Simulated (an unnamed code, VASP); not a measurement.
# GaAs (F-43m): VASP beside the unnamed code

Aim: how closely do two programs agree when they are given the same cell, functional and k mesh? The cell is taken from a series of runs on this material, whose earlier steps may have relaxed, scaled, displaced or heated it; both programs get it as it stands.

Calculated with the unnamed code; plane waves, with VASP 6.6.1 beside it; HSE06 form with 25 % exact exchange.

**1. Starting point**

It takes space group F-43m (No. 216, cubic). The conventional cell has a = 5.660 Å, b = 5.660 Å, c = 5.660 Å, α = 90.00°, β = 90.00°, γ = 90.00°. Nearest to Ga lie 4 As at 2.45 Å. As has 4 Ga at 2.45 Å nearest. Farther neighbours are not listed.

As a file:

```xyz
8
Lattice="5.6600 0.0000 0.0000 0.0000 0.0000 -5.6600 0.0000 5.6600 0.0000" Properties=species:S:1:pos:R:3 pbc="T T T"
Ga    0.0000    0.0000    0.0000
Ga    0.0000    2.8300   -2.8300
Ga    2.8300    2.8300    0.0000
Ga    2.8300    0.0000   -2.8300
As    1.4150    4.2450   -1.4150
As    1.4150    1.4150   -4.2450
As    4.2450    1.4150   -1.4150
As    4.2450    4.2450   -4.2450
```

**2. VASP: single point, HSE06 form with 25 % exact exchange**

A single point takes one fixed geometry, so differences don't come from the geometry; what else differs is listed under the comparison.

Lines of VASP's logs that name or quote its potential files are left out.

The run reads the wave functions of an earlier VASP run, which isn't shown here.

INCAR reads:

```
SYSTEM = GaAs
PREC = Accurate
ENCUT = 400
EDIFF = 1E-06
NELM = 100
ISMEAR = 0
SIGMA = 0.01
LREAL = .FALSE.
ALGO = Normal
LHFCALC = .TRUE.
AEXX = 0.25
GGA = PE
HFSCREEN = 0.208
LASPH = .TRUE.
NBANDS = 44
PRECFOCK = Fast
LORBIT = 11
LWAVE = .FALSE.
LCHARG = .FALSE.
NCORE = 8
ISIF = 2
ISYM = 0
```

POSCAR reads:

```
GaAs
1.0
    5.6600000000      0.0000000000      0.0000000000
    0.0000000000      0.0000000000     -5.6600000000
    0.0000000000      5.6600000000      0.0000000000
Ga As
4 4
Direct
    0.0000000000      0.0000000000      0.0000000000
    0.0000000000      0.5000000000      0.5000000000
    0.5000000000      0.0000000000      0.5000000000
    0.5000000000      0.5000000000      0.0000000000
    0.2500000000      0.2500000000      0.7500000000
    0.2500000000      0.7500000000      0.2500000000
    0.7500000000      0.2500000000      0.2500000000
    0.7500000000      0.7500000000      0.7500000000
```

KPOINTS reads:

```
Automatic mesh
0
Gamma
2 2 2
0.25 0.25 0.25
```

The projector-augmented-wave data sets are Ga_d and As (PBE family, release 64).

Started as:

```console
mpirun -np 8 vasp_std
```

Numbers of over 12 decimals in the logs are rounded to 6 here.

Output:

```text
[banner, memory and clock lines left out]
running    8 mpi-ranks, on    1 nodes
 distrk:  each k-point on    8 cores,    1 groups
 distr:  one band on    8 cores,    1 groups

 POSCAR found type information on POSCAR GaAs
 POSCAR found :  2 types and       8 ions
|                                                                             |
|           W    W    AA    RRRRR   N    N  II  N    N   GGGG   !!!           |
|           W    W   A  A   R    R  NN   N  II  NN   N  G    G  !!!           |
|           W    W  A    A  R    R  N N  N  II  N N  N  G       !!!           |
|           W WW W  AAAAAA  RRRRR   N  N N  II  N  N N  G  GGG   !            |
|           WW  WW  A    A  R   R   N   NN  II  N   NN  G    G                |
|           W    W  A    A  R    R  N    N  II  N    N   GGGG   !!!           |
|                                                                             |
|     For optimal performance we recommend to set                             |
|       NCORE = 2 up to number-of-cores-per-socket                            |
|     NCORE specifies how many cores store one orbital (NPAR=cpu/NCORE).      |
|     This setting can greatly improve the performance of VASP for DFT.       |
|     The default, NCORE=1 might be grossly inefficient on modern             |
|     multi-core architectures or massively parallel machines. Do your [...]  |
|     Unfortunately you need to use the default for GW and RPA                |
|     calculations (for HF NCORE is supported but not extensively tested      |
|     yet).                                                                   |
|                                                                             |

 LDA part: xc-table for (Slater+PW92), standard interpolation
|                                                                             |
|           W    W    AA    RRRRR   N    N  II  N    N   GGGG   !!!           |
|           W    W   A  A   R    R  NN   N  II  NN   N  G    G  !!!           |
|           W    W  A    A  R    R  N N  N  II  N N  N  G       !!!           |
|           W WW W  AAAAAA  RRRRR   N  N N  II  N  N N  G  GGG   !            |
|           WW  WW  A    A  R   R   N   NN  II  N   NN  G    G                |
|           W    W  A    A  R    R  N    N  II  N    N   GGGG   !!!           |
|                                                                             |
|     Your generating k-point grid is not commensurate with the symmetry      |
|     of the lattice. This can cause slow convergence with respect to         |
|     k-points for HF-type calculations.                                      |
|     Suggested SOLUTIONS:                                                    |
|      ) If not already the case, use automatic k-point generation,           |
|      ) and/or shift your grid to Gamma (G) (e.g. required for               |
|        hexagonal, fcc, and fcc-orthorhombic lattices).                      |
|      ) and/or set KBLOWUP = .FALSE.                                         |
|                                                                             |

 found WAVECAR, reading the header
 POSCAR, INCAR and KPOINTS ok, starting setup
 FFT: planning ... GRIDC
 FFT: planning ... GRID_SOFT
 FFT: planning ... GRID
 reading WAVECAR
 the WAVECAR file was read successfully
 initial charge from wavefunction
 entering main loop
       N       E                     dE             d eps       ncg     rms          rms(c)
DAV:   1    -0.394300667049E+02   -0.39430E+02   -0.31398E+00  4312   0.221E+01    0.267E+00
DAV:   2    -0.394532941287E+02   -0.23227E-01   -0.54826E-01  3672   0.581E+00    0.334E+00
DAV:   3    -0.394478732833E+02    0.54208E-02   -0.39830E-02  4120   0.180E+00    0.218E+00
DAV:   4    -0.394456367424E+02    0.22365E-02   -0.48028E-03  3152   0.602E-01    0.132E+00
DAV:   5    -0.394448734162E+02    0.76333E-03   -0.83868E-04  3408   0.290E-01    0.772E-01
DAV:   6    -0.394446534954E+02    0.21992E-03   -0.27151E-04  3228   0.205E-01    0.447E-01
DAV:   7    -0.394445816483E+02    0.71847E-04   -0.84879E-05  3436   0.123E-01    0.255E-01
DAV:   8    -0.394445571424E+02    0.24506E-04   -0.28601E-05  3080   0.812E-02    0.142E-01
DAV:   9    -0.394445494849E+02    0.76574E-05   -0.10652E-05  3404   0.469E-02    0.780E-02
DAV:  10    -0.394445475533E+02    0.19316E-05   -0.42578E-06  2664   0.272E-02    0.421E-02
DAV:  11    -0.394445472442E+02    0.30918E-06   -0.13866E-06  1496   0.196E-02
   1 F= -.39444547E+02 E0= -.39444547E+02  d E =-.269326E-11
```

OUTCAR, selected parts (step 2):

```text
ion  position               nearest neighbor table
   1  0.000  0.000  0.000-   5 2.45   6 2.45   7 2.45   8 2.45
   2  0.000  0.500  0.500-   5 2.45   6 2.45   7 2.45   8 2.45
   3  0.500  0.000  0.500-   5 2.45   6 2.45   7 2.45   8 2.45
   4  0.500  0.500  0.000-   5 2.45   6 2.45   7 2.45   8 2.45
   5  0.250  0.250  0.750-   1 2.45   2 2.45   3 2.45   4 2.45
   6  0.250  0.750  0.250-   1 2.45   2 2.45   3 2.45   4 2.45
   7  0.750  0.250  0.250-   1 2.45   2 2.45   3 2.45   4 2.45
   8  0.750  0.750  0.750-   1 2.45   2 2.45   3 2.45   4 2.45

 Found     32 irreducible k-points:

   k-points           NKPTS =     32   k-points in BZ     NKDIM =     64   number of bands    NBANDS=     44

   dimension x,y,z NGX =    40 NGY =   40 NGZ =   40
   dimension x,y,z NGXF=    80 NGYF=   80 NGZF=   80

   ENCUT  =  400.0 eV  29.40 Ry    5.42 a.u.   9.23  9.23  9.23*2*pi/ulx,y,z

   NELECT =      72.0000    total number of electrons

 k-points in reciprocal lattice and weights: Automatic mesh
   0.12500000  0.12500000  0.12500000       0.031
  -0.12500000  0.12500000  0.12500000       0.031
  -0.12500000 -0.12500000  0.12500000       0.031
   0.12500000 -0.12500000  0.12500000       0.031
  -0.37500000  0.12500000  0.12500000       0.031
   0.12500000 -0.37500000  0.12500000       0.031
   0.12500000  0.12500000 -0.37500000       0.031
  -0.12500000 -0.37500000  0.12500000       0.031
   0.37500000  0.12500000  0.12500000       0.031
[...]
0.37500000  0.37500000 -0.37500000       0.031
  -0.37500000  0.37500000 -0.37500000       0.031

  exchange ACFDT corr.  =         0.00000000  see jH, gK, PRB 81, 115126

 average (electrostatic) potential at core
       1 -59.4425       2 -59.4426       3 -59.4425       4 -59.4426       5 -46.6472
       6 -46.6472       7 -46.6472       8 -46.6472

 E-fermi :   3.2751

 k-point     1 :       0.1250    0.1250    0.1250
  band No.  band energies     occupation
    ...
     32       0.7723      2.00000
     33       0.7723      2.00000
     34       1.5230      2.00000
     35       3.2303      2.00000
     36       3.2303      2.00000
     37       5.8279      0.00000
     38       5.8279      0.00000
     39       5.8279      0.00000
     40       5.8579      0.00000
     41       6.8579      0.00000
    ...

 k-point     2 :      -0.1250    0.1250    0.1250
  band No.  band energies     occupation
    ...
     32       0.7723      2.00000
     33       0.7723      2.00000
     34       1.5230      2.00000
     35       3.2303      2.00000
     36       3.2303      2.00000
     37       5.8279      0.00000
     38       5.8279      0.00000
     39       5.8279      0.00000
     40       5.8579      0.00000
     41       6.8579      0.00000
    ...

 k-point     3 :      -0.1250   -0.1250    0.1250
  band No.  band energies     occupation
    ...
     32       0.7723      2.00000
     33       0.7723      2.00000
     34       1.5230      2.00000
     35       3.2303      2.00000
     36       3.2303      2.00000
     37       5.8279      0.00000
     38       5.8279      0.00000
     39       5.8279      0.00000
     40       5.8579      0.00000
     41       6.8579      0.00000
    ...

  Total        0.5873581      0.5873604      0.5873708     -0.0000015     -0.0000044      0.0000130
  in kB        5.1899629      5.1899833      5.1900754     -0.0000130     -0.0000391      0.0001150
  external PRESSURE =       5.1900072 kB  Pullay stress =       0.0000000 kB

  energy-cutoff  :      400.00
  volume of cell :      181.32
      direct lattice vectors                 reciprocal lattice vectors
     5.660000000  0.000000000  0.000000000     0.176678445  0.000000000  0.000000000
     0.000000000  0.000000000 -5.660000000     0.000000000  0.000000000 -0.176678445
     0.000000000  5.660000000  0.000000000     0.000000000  0.176678445  0.000000000

 POSITION                                       TOTAL-FORCE (eV/Angst)
 -----------------------------------------------------------------------------------
      0.00000      0.00000      0.00000        -0.000005     -0.000000     -0.000003
      0.00000      2.83000     -2.83000        -0.000001      0.000004     -0.000005
      2.83000      2.83000      0.00000        -0.000011      0.000001     -0.000009
      2.83000      0.00000     -2.83000         0.000021     -0.000016      0.000010
      1.41500      4.24500     -1.41500        -0.000000      0.000004     -0.000003
      1.41500      1.41500     -4.24500         0.000001      0.000002      0.000007
      4.24500      1.41500     -1.41500        -0.000003      0.000002     -0.000004
      4.24500      4.24500     -4.24500        -0.000002      0.000004      0.000007
 -----------------------------------------------------------------------------------
    total drift:                                0.000014     -0.000028     -0.000013

  FREE ENERGIE OF THE ION-ELECTRON SYSTEM (eV)
  ---------------------------------------------------
  free  energy   TOTEN  =       -39.4445472442 eV

  energy  without entropy=      -39.4445472442  energy(sigma->0) =      -39.44454724

 total charge
# of ion       s       p       d       tot
------------------------------------------
    1        0.842   0.796  10.009  11.648
    2        0.842   0.796  10.009  11.648
    3        0.842   0.796  10.009  11.648
    4        0.842   0.796  10.009  11.648
    5        1.220   1.643   0.032   2.894
    6        1.220   1.643   0.032   2.894
    7        1.220   1.643   0.032   2.894
    8        1.220   1.643   0.032   2.894
--------------------------------------------------
tot          8.246   9.757  40.163  58.167

[... 3 further parts left out ...]
```

The run ends at a pressure of 0.52 GPa.

**Rerun: VASP summed other k points than those typed**

The log of VASP's single point in step 2 has this warning:

```text
 -----------------------------------------------------------------------------
|                                                                             |
|           W    W    AA    RRRRR   N    N  II  N    N   GGGG   !!!           |
|           W    W   A  A   R    R  NN   N  II  NN   N  G    G  !!!           |
|           W    W  A    A  R    R  N N  N  II  N N  N  G       !!!           |
|           W WW W  AAAAAA  RRRRR   N  N N  II  N  N N  G  GGG   !            |
|           WW  WW  A    A  R   R   N   NN  II  N   NN  G    G                |
|           W    W  A    A  R    R  N    N  II  N    N   GGGG   !!!           |
|                                                                             |
|     Your generating k-point grid is not commensurate with the symmetry      |
|     of the lattice. This can cause slow convergence with respect to         |
|     k-points for HF-type calculations.                                      |
|     Suggested SOLUTIONS:                                                    |
|      ) If not already the case, use automatic k-point generation,           |
|      ) and/or shift your grid to Gamma (G) (e.g. required for               |
|        hexagonal, fcc, and fcc-orthorhombic lattices).                      |
|      ) and/or set KBLOWUP = .FALSE.                                         |
|                                                                             |
 -----------------------------------------------------------------------------
```

KPOINTS asks for a 2×2×2 mesh shifted by a quarter step, which is 8 points. The lattice's rotations don't map that mesh onto itself, and even with ISYM = 0 VASP adds its images, so it ran on 32 points. The two programs therefore didn't have the same mesh.

The rerun sets ISYM = -1, which keeps the points as typed. It starts from fresh semilocal orbitals, as the first run did. Changes to INCAR:

```diff
-ISYM = 0
+ISYM = -1
+KPAR = 4
```

KPAR shares the k points among the ranks. Started by `mpirun -np 32 vasp_std`, it ends with:

```text
DAV:   9    -0.394813663588E+02    0.78460E-05   -0.93897E-06   836   0.439E-02    0.781E-02
DAV:  10    -0.394813643309E+02    0.20279E-05   -0.36281E-06   640   0.249E-02    0.423E-02
DAV:  11    -0.394813639905E+02    0.34046E-06   -0.12239E-06   352   0.173E-02
   1 F= -.39481364E+02 E0= -.39481364E+02  d E =-.948081E-13
```

Before and after:

| run | k points | energy (eV) | pressure (GPa) |
| --- | --- | --- | --- |
| first run | 32 | -39.4445 | 0.52 |
| rerun | 8 | -39.4814 | 0.46 |

The warning on the mesh is gone from the rerun's log. The first run was on 8 MPI ranks of Intel Xeon Platinum 8488C (Sapphire Rapids), shared host. The rerun used another build of VASP 6.6.1, on 32 MPI ranks of AMD EPYC (Zen 5) in a virtual machine, shared host.

The energy goes from -39.4445 to -39.4814 eV. The rerun's values are the ones to compare with the unnamed code's, although the first run had more k points.

(Part 1 of 2 ends here.)

[Lines on the potential files, build, host, timing and source positions are cut from VASP's logs without a mark.]

[Logs are printed without paths, hosts, clocks, repeated set-up lines and the standing remarks that a program may print on its own settings, such as how far it seeks lower states.]

[Hosts, paths, dates, database ids (printed as entryN), source tags and the programs' standing remarks are cut or masked in the printed files.]

[VASP runs that did not converge can be left out without a line of their own.]
